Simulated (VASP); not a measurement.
# Si (Fd-3m) in VASP: G0W0 quasiparticle levels with LDA

Aim: the G0W0 quasiparticle levels of Si with LDA.

Program: VASP 6.6.1. These are calculated values, not measurements. Logs are shortened: lines on timing, memory, paths and dates and some standing lists are left out, and cuts for length are marked.

## 1. The cell of the first run

It takes space group Fd-3m (No. 227, cubic). Conventional cell: a = 5.427 Å, b = 5.427 Å, c = 5.427 Å, α = 90.00°, β = 90.00°, γ = 90.00°. Si (site symmetry -43m) has 4 Si at 2.35 Å within 3.1 Å.

## 2. G0W0 quasiparticle levels, LDA

POSCAR

```
Si
1.0
    0.0000000000      2.7135600000      2.7135600000
    2.7135600000      0.0000000000      2.7135600000
    2.7135600000      2.7135600000      0.0000000000
Si
2
Direct
    0.7500000000      0.7500000000      0.7500000000
    0.5000000000      0.5000000000      0.5000000000
```

INCAR.step1

```
  PREC = Accurate
  ENCUT = 500
  EDIFF = 1E-8
  ISMEAR = 0
  SIGMA = 0.01
  LREAL = False
  LASPH = True
  NELM = 80
  ALGO = Normal
  LWAVE = True
  LCHARG = False
```

INCAR.step2

```
  PREC = Accurate
  ENCUT = 500
  EDIFF = 1E-8
  ISMEAR = 0
  SIGMA = 0.01
  LREAL = False
  LASPH = True
  NELM = 1
  ALGO = Exact
  LWAVE = True
  LCHARG = False
  NBANDS = 44
  LOPTICS = True
  ISTART = 1
```

INCAR.step3

```
  PREC = Accurate
  ENCUT = 500
  EDIFF = 1E-8
  ISMEAR = 0
  SIGMA = 0.01
  LREAL = False
  LASPH = True
  ALGO = EVGW0
  LWAVE = False
  LCHARG = False
  NELMGW = 1
  NBANDS = 44
  ENCUTGW = 80.0
  NOMEGA = 48
  PRECFOCK = Fast
  ISTART = 1
  NBANDSGW = 12
```

KPOINTS

```
regular mesh
0
Gamma
  3 3 3
```

Potentials or basis: VASP PAW LDA potentials, release 64 (Si_GW).

The run is started by

```sh
$ cat potpaw_LDA.64/Si_GW/POTCAR > POTCAR
$ cp INCAR.step1 INCAR
$ mpirun -np 1 vasp_std > vasp.out
$ cp INCAR.step2 INCAR
$ mpirun -np 1 vasp_std > vasp.out
$ cp INCAR.step3 INCAR
$ mpirun -np 1 vasp_std > vasp.out
```

OUTCAR:

```text
PREC = Accurate
   ENCUT = 500
   EDIFF = 1E-8
   ISMEAR = 0
   LREAL = False
   LASPH = True
   NELMGW = 1
   ENCUTGW = 80.0
   PRECFOCK = Fast
   ISTART = 1

 ion  position               nearest neighbor table
   1  0.750  0.750  0.750-   2 2.35   2 2.35   2 2.35   2 2.35
   2  0.500  0.500  0.500-   1 2.35   1 2.35   1 2.35   1 2.35

  LATTYP: Found a face centered cubic cell.
 ALAT       =     5.4271200000

  Lattice vectors:

 A1 = (   0.0000000000,   2.7135600000,   2.7135600000)
 A2 = (   2.7135600000,   0.0000000000,   2.7135600000)
 A3 = (   2.7135600000,   2.7135600000,   0.0000000000)

Analysis of symmetry for initial positions (statically):
=====================================================================
 Subroutine PRICEL returns:
 Original cell was already a primitive cell.

 Routine SETGRP: Setting up the symmetry group for a
 face centered cubic supercell.

 Subroutine GETGRP returns: Found 48 space group operations
 (whereof 24 operations were pure point group operations)
 out of a pool of 48 trial point group operations.

The static configuration has the point symmetry T_d .
 The point group associated with its full space group is O_h .

Analysis of symmetry for dynamics (positions and initial velocities):
=====================================================================
 Subroutine PRICEL returns:
 Original cell was already a primitive cell.

 Routine SETGRP: Setting up the symmetry group for a
 face centered cubic supercell.

 Subroutine GETGRP returns: Found 48 space group operations
 (whereof 24 operations were pure point group operations)
 out of a pool of 48 trial point group operations.

The dynamic configuration has the point symmetry T_d .
 The point group associated with its full space group is O_h .

 Subroutine INISYM returns: Found 48 space group operations
 (whereof 24 operations are pure point group operations),
 and found     1 'primitive' translations

----------------------------------------------------------------------------------------

                                     Primitive cell

  volume of cell :      39.9621

  direct lattice vectors                    reciprocal lattice vectors
     0.000000000  2.713560000  2.713560000    -0.184259792  0.184259792  0.184259792
     2.713560000  0.000000000  2.713560000     0.184259792 -0.184259792  0.184259792
     2.713560000  2.713560000  0.000000000     0.184259792  0.184259792 -0.184259792

  length of vectors
     3.837553354  3.837553354  3.837553354     0.319147321  0.319147321  0.319147321

  position of ions in fractional coordinates (direct lattice)
     0.750000000  0.750000000  0.750000000
     0.500000000  0.500000000  0.500000000

  ion indices of the primitive-cell ions
   primitive index   ion index
                 1           1
                 2           2

----------------------------------------------------------------------------------------

 KPOINTS: regular mesh

Automatic generation of k-mesh.
 Grid dimensions read from file:
 generate k-points for:    3    3    3

 Generating k-lattice:

  Cartesian coordinates                     Fractional coordinates (reciprocal lattice)
    -0.061419931  0.061419931  0.061419931     0.333333333  0.000000000  0.000000000
     0.061419931 -0.061419931  0.061419931     0.000000000  0.333333333  0.000000000
     0.061419931  0.061419931 -0.061419931     0.000000000  0.000000000  0.333333333

  Length of vectors
     0.106382440  0.106382440  0.106382440

  Shift w.r.t. Gamma in fractional coordinates (k-lattice)
     0.000000000  0.000000000  0.000000000

 Subroutine IBZKPT returns following result:
 ===========================================

 Found      4 irreducible k-points:

 Following reciprocal coordinates:
            Coordinates               Weight
  0.000000  0.000000  0.000000      1.000000
  0.333333  0.000000  0.000000      8.000000
  0.333333  0.333333  0.000000      6.000000
 -0.333333  0.333333  0.000000     12.000000
   k-points           NKPTS =      4   k-points in BZ     NKDIM =     27   number of bands    NBANDS=     44
   number of dos      NEDOS =    301   number of ions     NIONS =      2
   total plane-waves  NPLWV =  21952
   dimension x,y,z NGX =    28 NGY =   28 NGZ =   28
   dimension x,y,z NGXF=    56 NGYF=   56 NGZF=   56
   ions per type =               2
   NGX,Y,Z   is equivalent  to a cutoff of  12.13, 12.13, 12.13 a.u.
   NGXF,Y,Z  is equivalent  to a cutoff of  24.26, 24.26, 24.26 a.u.
 SYSTEM =  unknown system
   PREC   = accura    normal or accurate (medium, high low for compatibility)
   ISTART =      1    job   : 0-new  1-cont  2-samecut
   ICHARG =      0    charge: 1-file 2-atom 10-const
   ISPIN  =      1    spin polarized calculation?
   LNONCOLLINEAR =      F non collinear calculations
   LSORBIT =      F    spin-orbit coupling
   LASPH  =      T    aspherical Exc in radial PAW
   ENCUT  =  500.0 eV  36.75 Ry    6.06 a.u.   7.00  7.00  7.00*2*pi/ulx,y,z
   NELM   =     60;   NELMIN=  2; NELMDL=  0     # of ELM steps
   EDIFF  = 0.1E-07   stopping-criterion for ELM
   LREAL  =      F    real-space projection
   EDIFFG = 0.1E-06   stopping-criterion for IOM
   NSW    =      0    number of steps for IOM
   IBRION =     -1    ionic relax: 0-MD 1-quasi-New 2-CG
   NFREE  =      0    steps in history (QN), initial steepest desc. (CG)
   ISIF   =      0    stress and relaxation
   ISYM   =      3    0-nonsym 1-usesym 2-fastsym
   POTIM  = 0.5000    time-step for ionic-motion
   TEBEG  =    0.0;   TEEND  =   0.0 temperature during run
   PSTRESS=    0.0 pullay stress
   NELECT =       8.0000    total number of electrons
   NUPDOWN=      -1.0000    fix difference up-down
   EMIN   =  10.00;   EMAX   =-10.00  energy-range for DOS
   EFERMI =   0.00;   METHOD = LEGACY
   ISMEAR =     0;   SIGMA  =   0.01  broadening in eV -4-tet -1-fermi 0-gaus
   EFERMI_NEDOS =   21; number of points for ismear=-14 and -15
   IALGO  =     38    algorithm
   IMIX   =      4    mixing-type and parameters
     AMIX     =   0.40;   BMIX     =  1.00
     AMIX_MAG =   1.60;   BMIX_MAG =  1.00
  volume/ion in A,a.u.               =      19.98       134.84
  Fermi-wavevector in a.u.,A,eV,Ry     =   0.957684  1.809760 12.478691  0.917158
  Thomas-Fermi vector in A             =   2.086724
   LORBIT       =      0    0 simple, 1 ext, 2 COOP (PROOUT), +10 PAW based schemes
   GGA     = CA    functional components
   LHFCALC =     T    Hartree Fock is set to
   PRECFOCK=fast      Normal, Fast or Accurate (Low or Medium for compatibility)
   ENCUT4O =  -1.0   cutoff for four orbital integrals eV
   NKREDX  =     1    reduce k-point grid by
   NKREDY  =     1    reduce k-point grid by
   NKREDZ  =     1    reduce k-point grid by
   AEXX    =    1.0000 exact exchange contribution
   HFSCREEN=    0.0000 screening length (either q_TF or 0.3 A-1)
   HFSCREENC=   0.0000 screening length for correlation (either q_TF or 0.3 A-1)
   ENCUTFOCK=  -1.0 apply spherical cutoff to Coloumb kernel
   IVDW    =     0    specifies the selected vdW correction
   LEPSILON=     F    determine dielectric tensor
   LRPA    =     F    only Hartree local field effects (RPA)
   LRPAFORCE           =     F    calculate RPA forces
   ENCUTGW             =  80.0    cutoff for response function in eV
   ENCUTGWSOFT         =  64.0    soft cutoff for Coulomb kernel in GW response function in eV
   ENCUTLF             =  -1.0    cutoff for local field effects
   NELMGW              =     1    number of iterations in solving QP/BSE equation
   NELMHF              =     1    number of iterations in the inner HF iteration
   NKREDLFX            =     1    NKREDLFY  =   1   NKREDLFZ  =   1
 non-spin polarized calculation
 Gauss-broadening in eV      SIGMA  =   0.01
  energy-cutoff  :      500.00
  volume of cell :       39.96
 maximum number of plane-waves:      1018
  NGX = 16; NGY = 16; NGZ = 16
   NGX = 13   NGY = 13   NGZ = 13
 maximum number of plane-waves:        72
 NGX is ok and might be reduce to    14

 QP shifts <psi_nk| G(iteration)W_0 |psi_nk>: iteration 1
 for sc-GW calculations column KS-energies equals QP-energies in previous step
 and V_xc(KS)=  KS-energies - (<T + V_ion + V_H > + <T+V_H+V_ion>^1  + <V_x>^1)

 k-point   1 :       0.0000    0.0000    0.0000
  band No.  KS-energies  QP-energies   sigma(KS)   V_xc(KS)     V^pw_x(r,r')   Z            occupation Imag(sigma)

      1      -6.4556      -6.7154     -10.9408     -10.5981     -17.4379       0.7583       2.0000       1.3787
      2       5.5481       5.5279     -11.6226     -11.5961     -13.4128       0.7667       2.0000       0.0616
      3       5.5481       5.5279     -11.6226     -11.5961     -13.4128       0.7667       2.0000       0.0616
      4       5.5481       5.5279     -11.6226     -11.5961     -13.4128       0.7667       2.0000       0.0616
      5       8.0246       8.5707      -9.5928     -10.3062      -5.3855       0.7655       0.0000      -0.1230
      6       8.0246       8.5707      -9.5928     -10.3062      -5.3855       0.7655       0.0000      -0.1230
      7       8.0246       8.5707      -9.5928     -10.3062      -5.3855       0.7655       0.0000      -0.1230
      8       8.7718       9.5759     -10.2996     -11.3557      -5.5935       0.7614       0.0000      -0.1437
      9      13.1526      13.4804      -7.7732      -8.1811      -2.5362       0.8037       0.0000      -0.3580
     10      13.2304      13.8936      -9.2856     -10.1707      -4.1439       0.7493       0.0000      -0.2315
     11      13.2304      13.8936      -9.2856     -10.1707      -4.1439       0.7493       0.0000      -0.2315
     12      16.5696      16.9648      -8.1016      -8.6146      -2.1863       0.7704       0.0000      -0.5860

 k-point   2 :       0.3333    0.0000    0.0000
  band No.  KS-energies  QP-energies   sigma(KS)   V_xc(KS)     V^pw_x(r,r')   Z            occupation Imag(sigma)
[... 33 lines left out ...]
      1      -3.1660      -3.3225     -11.2851     -11.0662     -16.4827       0.7147       2.0000       0.7022
      2      -1.2472      -1.3972     -11.2652     -11.0571     -15.4999       0.7211       2.0000       0.4270
      3       1.0417       0.8522     -10.2956     -10.0420     -12.9626       0.7473       2.0000       0.1789
      4       3.4087       3.2967     -11.1411     -10.9926     -13.4177       0.7545       2.0000       0.0963
      5       6.9514       7.3964      -8.8493      -9.4228      -4.7441       0.7759       0.0000      -0.0955
      6      11.2182      11.7215      -9.3427      -9.9961      -4.6016       0.7703       0.0000      -0.2448
      7      11.9291      12.5732      -9.6515     -10.5126      -4.3509       0.7482       0.0000      -0.3214
      8      12.5129      13.1973      -9.8923     -10.7996      -4.6705       0.7543       0.0000      -0.3193
      9      12.8313      13.4974      -9.6908     -10.5855      -4.1536       0.7445       0.0000      -0.3575
     10      13.1301      13.6953      -9.2498      -9.9778      -4.1651       0.7764       0.0000      -0.3427
     11      19.6958      20.1453      -8.5311      -9.1194      -2.3638       0.7641       0.0000      -0.7940
     12      20.2319      20.5932      -8.1575      -8.6254      -2.0481       0.7723       0.0000      -0.8465
```

Wall time 17 s (1 thread of Intel Xeon 6975P-C, shared host); peak memory 0.25 GiB.

What came out:

```yaml
Band_gap_on_the_k_mesh_mean-field_level: 0.56 eV, indirect (least direct gap 2.48 eV)
Quasiparticle_gap: 1.00 eV
Least_direct_quasiparticle_gap: 3.04 eV
```

Mean-field levels at points of the mesh, in eV from the valence-band top:
```csv
k point,band 1,band 2,band 3,band 4,band 5,band 6,band 7,band 8
"(0.00, 0.00, 0.00)",-12.00,0.00,0.00,0.00,2.48,2.48,2.48,3.22
```

Caveat: the k points lie up to 0.67 Å⁻¹ apart; screening cutoff and mesh are small and nothing is extrapolated, so the quasiparticle values aren't converged. A k mesh can miss the band edges.

Refining the calculation:

There is a warning in the output of the VASP run above:

```
Automatic setting of frequency mesh for GW failed. Frequency mesh
properly not suitable for determining QP energies. Consider
increasing number of kpoints.
```

The frequency grid, with NOMEGA = 48 and OMEGAMAX left to VASP, is too coarse for a Kohn–Sham gap of 0.56 eV. The warning speaks of k-points, but it appears when OMEGAMAX/NOMEGA is more than about half the Kohn–Sham gap, and a denser frequency grid ends it on the same k mesh.

So the calculation was run again with these lines in the INCAR, all else as before:

```
NOMEGA = 128
OMEGAMAX = 30
```

The warning no longer appears. A third run, with NOMEGA = 224, tests whether that is enough.

|  | first run | second run | third run |
| --- | --- | --- | --- |
| quasiparticle gap (eV) | 1.00 | 0.99 | 0.99 |
| least direct quasiparticle gap (eV) | 3.04 | 3.03 | 3.03 |

Here the coarse grid did little harm: the three values of the gap lie within 0.01 eV, and those of the direct gap within 0.01 eV. That could only be known by checking. The k mesh, the bands and the response cutoff are unchanged, so this says nothing about their convergence.

All runs used VASP 6.6.1, the later ones in a build with local bug fixes that don't change this comparison. The second took 16 s on one core of an Intel Xeon 6975P-C, on a shared host.
